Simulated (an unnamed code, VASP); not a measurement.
# SiO2 in two plane-wave programs, part 2 of 2

Wanted: the spread between two codes on one cell, functional and k mesh. The cell is taken from a series of runs on this material, whose earlier steps may have relaxed, scaled, displaced or heated it; both programs get it as it stands. Other levels of theory on this material are compared in a session of their own.

VASP 6.6.1 and the unnamed code.

So far: The structure; VASP: zone-centre phonons, LDA.

## 3. The unnamed code: zone-centre phonons, LDA

Level of this step: the unnamed code beside VASP: Kohn-Sham DFT, plane waves, LDA (unnamed code).

The unnamed code runs on its PAW soft_1 files.

The same cell, functional (in two slightly different forms) and mesh now go to the unnamed code, which takes its cutoff from its data sets.

Contents of input.yaml:

```yaml
crystal:
  lattice:
    - [2.5051857438, 0.0, 0.0]
    - [-1.2525928719, 2.1695544953, 0.0]
    - [0.0, 0.0, 28.7]
  atoms:
    - { symbol: Si, position: [0.3333333333, 0.6666666667, 0.3484320557] }
    - { symbol: O, position: [0.6666666667, 0.3333333333, 0.3857258115] }
    - { symbol: O, position: [0.6666666667, 0.3333333333, 0.3111382999] }
  periodic: [true, true, false]
kpoints:
  mp_grid: { grid: [12, 12, 1] }
hamiltonian:
  xc: lda
  pseudopotentials: { kind: paw, paw: { folder: soft_1 }, xc_functional: pbe }
scf:
  occupations: { method: fixed }
output:
  eigenvalues: true
phonons:
  method: dfpt
```

Started as:

```sh
$ dft run input.yaml --threads 4 --pin off --max-ram 16384MiB --backend cpu --events-out ev --progress --plain --runs-dir out
```

Numbers of over 12 decimals in the logs are rounded to 6 here.

The program printed:

```text
Warning: crystal.symmetry: narrowed to the stabiliser of the run's FFT grids — unitary ops 12 → 6. A phonons.method: dfpt run fills in the rows of the dynamical matrix that it does not solve by its symmetry operations, which is exact only for operations that map its FFT grids onto themselves: filled in by any other, the frequencies could depend on the order in which like atoms are typed, or, by more than the grids' own error, on where the crystal sits among the grids' points. Excluded: 6 operations. The run can therefore solve more perturbations, solve them on more k-points, or both, and cost more. [rest of the remark cut]
Engine: dft, aarch64-unknown-linux-gnu
Pseudopotentials: kind: paw
Pseudopotential: Si, paw, valence charge 4, recommended cutoff 420 eV (normal), soft_1/Si.paw
Pseudopotential: O, paw, valence charge 6, recommended cutoff 420 eV (normal), soft_1/O.paw
Functional definition: SPW92
  exchange = slater_x
  correlation = pw_c
Crystal: 3 atoms, lattice volume = 155.988 Å³
Basis set: ecut = 420 eV, 3053 PW (Γ), exchange–correlation on 36×36×384 points (8 copies of the dense FFT grid, shifted against one another)
Bands: 12, of which v1, the nominal top of the filled ones, is band 8 counted from 1 (7 counted from 0)
Symmetry: 12 space group operations
k-points: 43 of 144 (irreducible under 2 space group operations, time reversal used)
Non-local potential: Si, projectors of the file, l = 0: 2, l = 1: 2, l = 2: 1
Non-local potential: O, projectors of the file, l = 0: 2, l = 1: 2, l = 2: 1
PAW form: soft (Blöchl's): semilocal exchange-correlation on the pseudo side does not see the compensation charge
PAW frozen core: Si, regenerated for the run's functional, and the local potential with it (the file was generated under x = pbe(κ = 0.804, μ = 0.219515), c = pbe(β = 0.066725))
PAW frozen core: O, regenerated for the run's functional, and the local potential with it (the file was generated under x = pbe(κ = 0.804, μ = 0.219515), c = pbe(β = 0.066725))
PAW one-centre angular grid: Si, 110 points (default); XC on 64 Gauss nodes
PAW one-centre angular grid: O, 110 points (default); XC on 64 Gauss nodes
Initial density: superposition of atomic densities (neutral atoms: chi_scale 0, normalization atom)
Initial wavefunctions: pseudopotential atomic-orbital guess
Functional: x = slater, c = lda
SCF iter   1: F=—  HF=-1721.450455 eV  |F-HF|=—  |Δ(HF+E_count)|=         —  Δρ=6.72e-2  dr2=6.31e0  ethr=3.10e-3  ⟨swp⟩=8.1  Hψ=4323  notcnv=0  defer=81
preconditioner: auto → none  [insulator: Δε(μ)=6.078 eV  Ē_g=18.804 eV  n_scr=16 (ndim 8)  ℏωp=11.9 eV  f_vac=0.799  ε∞_Penn≈1.4]
SCF iter   2: F=—  HF=-1719.934158 eV  |F-HF|=—  |Δ(HF+E_count)|=    1.52e0  Δρ=3.60e-2  dr2=1.32e0  ethr=3.10e-3  ⟨swp⟩=6.7  Hψ=2561  notcnv=0  defer=81
SCF iter   3: F=—  HF=-1719.558640 eV  |F-HF|=—  |Δ(HF+E_count)|=   3.76e-1  Δρ=1.04e-2  dr2=7.12e-2  ethr=3.10e-3  ⟨swp⟩=4.4  Hψ=1716  notcnv=0  defer=78
SCF iter   4: F=—  HF=-1719.544752 eV  |F-HF|=—  |Δ(HF+E_count)|=   1.39e-2  Δρ=2.05e-3  dr2=4.05e-3  ethr=4.45e-4  ⟨swp⟩=3.7  Hψ=1042  notcnv=0  defer=84
SCF iter   5: F=—  HF=-1719.543986 eV  |F-HF|=—  |Δ(HF+E_count)|=   7.66e-4  Δρ=2.66e-4  dr2=4.79e-5  ethr=2.53e-5  ⟨swp⟩=3.7  Hψ=1316  notcnv=0  defer=86
SCF iter   6: F=—  HF=-1719.544002 eV  |F-HF|=—  |Δ(HF+E_count)|=   1.53e-5  Δρ=5.77e-5  dr2=2.33e-6  ethr=3.00e-7  ⟨swp⟩=3.7  Hψ=1329  notcnv=0  defer=86
SCF iter   7: F=—  HF=-1719.544003 eV  |F-HF|=—  |Δ(HF+E_count)|=   1.59e-6  Δρ=1.78e-5  dr2=1.87e-7  ethr=1.45e-8  ⟨swp⟩=3.1  Hψ=1072  notcnv=0  defer=86
SCF iter   8: F=—  HF=-1719.544003 eV  |F-HF|=—  |Δ(HF+E_count)|=   6.08e-7  Δρ=2.22e-6  dr2=4.45e-9  ethr=1.17e-9  ⟨swp⟩=3.4  Hψ=1172  notcnv=0  defer=86
SCF iter   9: F=-1719.544003 eV  HF=-1719.544003 eV  |F-HF|=4.18e-11  |Δ(HF+E_count)|=   1.33e-9  Δρ=3.23e-7  dr2=6.14e-11  ethr=1.00e-12  ⟨swp⟩=23.9  Hψ=8204  notcnv=0
SCF 1 converged in 9 iterations: F = -1719.544003 eV  dr2 = 6.14e-11
  greatest PAW one-centre occupation: 0.869 electrons in one spin orbital (limit 2), on the O atom at site 2 (counted from 0), in its partial waves of l = 0
DFPT response loops at Γ: preconditioner auto → none (the input reference at scf.mixing.eps_inf says where Resta's filter doesn't serve); β = 0.50; Broyden in place of MSR1
SCF converged after 9 iterations
Free energy (F): -1719.544003 eV
Harris-Foulkes:  -1719.544003 eV  (|F-HF|=4.18e-11)
Internal energy: -1719.544003 eV  (E = F + TS)
E sigma→0 (E₀):  -1719.544003 eV
Fermi energy:    -9.157139 eV
--- Per-component energies (eV) ---
  E_band       = -269.907965
  E_kinetic    = 392.781456
  E_local      = -26145.626543  (includes V_loc(G=0)·N_el)
  E_nonlocal   = 130.622258
  E_hartree    = 12839.439471
  E_xc         = -200.937940
  E_vxc        = -234.643785  (∫ρ·V_xc dr)
  E_paw        = -789.247270  (= ΣΔE_a)
  E_vpaw       = -91.921419  (= ΣTr[D̂ρ^β])
  E_aug_tail   = 0.001566  (compensation charges beyond the density's cutoff)
  E_ewald      = 12053.144825
  E_core_change = 0.278174  (= ΣΔE_core)
  E_smearing   = -0.000000  (= −TS)
  E_closure    = 0.000000  (closes the sum)
  Σ components = -1719.544003   (vs F -1719.544003, Δ=0.00e0)
--- Band table (eV; the first three rows and the last of 43) ---
  k-point 0: bands = [... 4 lower, -10.9687, -10.6325, -9.5523, -9.5523, -4.6628, -0.3286 (-0.3322°), -0.2635, 0.4803]
  k-point 1: bands = [... 4 lower, -11.1003, -10.5616, -10.0356, -9.6544, -4.2034, -0.1039 (-0.1076°), -0.0690, 0.7109]
  k-point 2: bands = [... 4 lower, -11.4408, -11.2813, -10.3197, -9.9231, -3.5326, 0.4573 (0.4555°), 0.5403, 1.2793]
  k-point 42: bands = [... 4 lower, -14.6404, -13.5968, -12.4602, -9.3346, -3.5426, 0.1408, 3.8367, 5.1218]
  ° read free of the cell's end (the report's vacuum.weakly_bound_levels)
--- Phonons (Γ-DFPT): 6 representative perturbations + reference, on 43 of 144 k-points (Σ response iterations 24) ---
  ASR residual: 2.917e-4 → 0.000e0 eV/Å²; symmetrization residual: 8.411e-6 eV/Å²
  The last average, over the group as it would stand without the narrowing to the FFT grids, took up to 8.908e-7 eV/Å² of the zone centre's force constants
  ASR residual per site (eV/Å²): 5.94e-5 2.90e-4 2.92e-4
  Γ frequencies (cm⁻¹): -194.64 -194.64 0.00 0.00 0.00 518.79 518.79 887.18 969.48
  non-analytic LO–TO correction: not included (Born effective charges unavailable; polar crystals: no LO–TO splitting at Γ)
```

Wall time 14 s (4 threads of Arm Neoverse V1, shared host); peak memory 0.53 GiB.

## 4. Side by side

Known differences besides the potentials themselves: the two LDA forms differ slightly; fixed occupations in the unnamed code, narrow Gaussian smearing in VASP; the unnamed code cuts the interaction across the vacuum, VASP repeats the sheet with a dipole correction (LDIPOL); the cutoff is 420 eV in the unnamed code and 600 eV in VASP; VASP's log shows a relativistic correction to its local exchange, the unnamed code's none. Total energies have different zeros and are not compared.

Compared:

```tsv
quantity	unnamed code	VASP	difference
frequency 3 of the sorted lists (cm⁻¹)	0.0	-148.9	+148.9
```

That frequency is where the two lists differ most. Here are all the zone-centre modes by rising frequency (cm⁻¹; imaginary ones negative). Three are rigid translations and should lie at zero:

```tsv
program	modes
unnamed code	-194.6, -194.6, 0.0, 0.0, 0.0, 518.8, 518.8, 887.2, 969.5
VASP	-186.4, -186.4, -148.9, -0.2, -0.2, 526.1, 526.1, 886.5, 1042.3
```

Not compared: the zone-centre modes one by one (VASP has an acoustic mode far from zero). Where the cell holds vacuum, a pressure given here is an average over it and none of the material.

## 5. Results

```json
{"difference in frequency 3 of the sorted lists (zone-centre phonons, LDA)": "149 cm⁻¹"}
```

In words: The difference in frequency 3 of the sorted lists is 149 cm⁻¹ (zone-centre phonons, LDA). What causes the difference of the zone-centre phonons, LDA pair stays open here. 7 further pairs of this series are not shown here. How closely two codes agree says nothing of how well the functional describes the real material.

## Correction: the dipole correction in a response run

The run discussed here is from an earlier part, so its input isn't shown above.

The input of VASP's phonon run of SiO2 at LDA with 52.00 Å³ of cell an atom combines linear response (IBRION = 8) with the dipole correction (LDIPOL). VASP doesn't warn of that, but in this version the combination can spoil the modes that move atoms along the normal. The modes show it: a free slab can be moved in any direction at no cost, so three of them must be zero, yet only two lie within 10 cm⁻¹ of zero.

The rerun leaves the dipole correction out. Changes to INCAR:

```diff
-LDIPOL = .TRUE.
-IDIPOL = 3
-DIPOL = 0.5 0.5 0.348
-LVHAR = .TRUE.
```

Before and after:

| run | LDIPOL |
| --- | --- |
| first run | on |
| rerun | off |
| finite displacements | on |

The modes in cm⁻¹, with imaginary ones negative and each column sorted, so that a row need not be the same vibration throughout:

| no. | first run | rerun | finite displacements | unnamed code, unchanged |
| --- | --- | --- | --- | --- |
| 1 | -186.4 | -186.4 | -186.0 | -194.6 |
| 2 | -186.4 | -186.4 | -186.0 | -194.6 |
| 3 | -148.9 | -0.2 | 0.0 | 0.0 |
| 4 | -0.2 | -0.2 | 0.0 | 0.0 |
| 5 | -0.2 | 0.0 | 0.0 | 0.0 |
| 6 | 526.1 | 526.1 | 526.3 | 518.8 |
| 7 | 526.1 | 526.1 | 526.3 | 518.8 |
| 8 | 886.5 | 885.3 | 885.3 | 887.2 |
| 9 | 1042.3 | 958.4 | 963.7 | 969.5 |

Finite displacements (IBRION = 6) are an independent check, and do work with the dipole correction. Row by row, the rerun and that check differ by at most 5.4 cm⁻¹. Differences are taken before rounding. The first run was on 2 MPI ranks of Intel Xeon Platinum 8259CL at 2.50GHz (Skylake/Cascade Lake), shared host. The new runs used another build of VASP 6.6.1, on 2 MPI ranks of AMD EPYC (Zen 3) in a virtual machine, shared host.

Row by row, the first run and the rerun differ most at no. 3 (-148.9 against -0.2 cm⁻¹) and no. 9 (1042.3 against 958.4 cm⁻¹). Row by row, the rerun and the unnamed code differ most at no. 1 (-186.4 against -194.6 cm⁻¹) and no. 9 (958.4 against 969.5 cm⁻¹). The new values replace the first ones. The other numbers above are still those of the first settings.

[Lines on the potential files, build, host, timing and source positions are cut from VASP's logs without a mark.]

[Logs are printed without paths, hosts, clocks, repeated set-up lines and the standing remarks that a program may print on its own settings, such as how far it seeks lower states.]

[Hosts, paths, dates, database ids (printed as entryN), source tags and the programs' standing remarks are cut or masked in the printed files.]

[VASP runs that did not converge can be left out without a line of their own.]
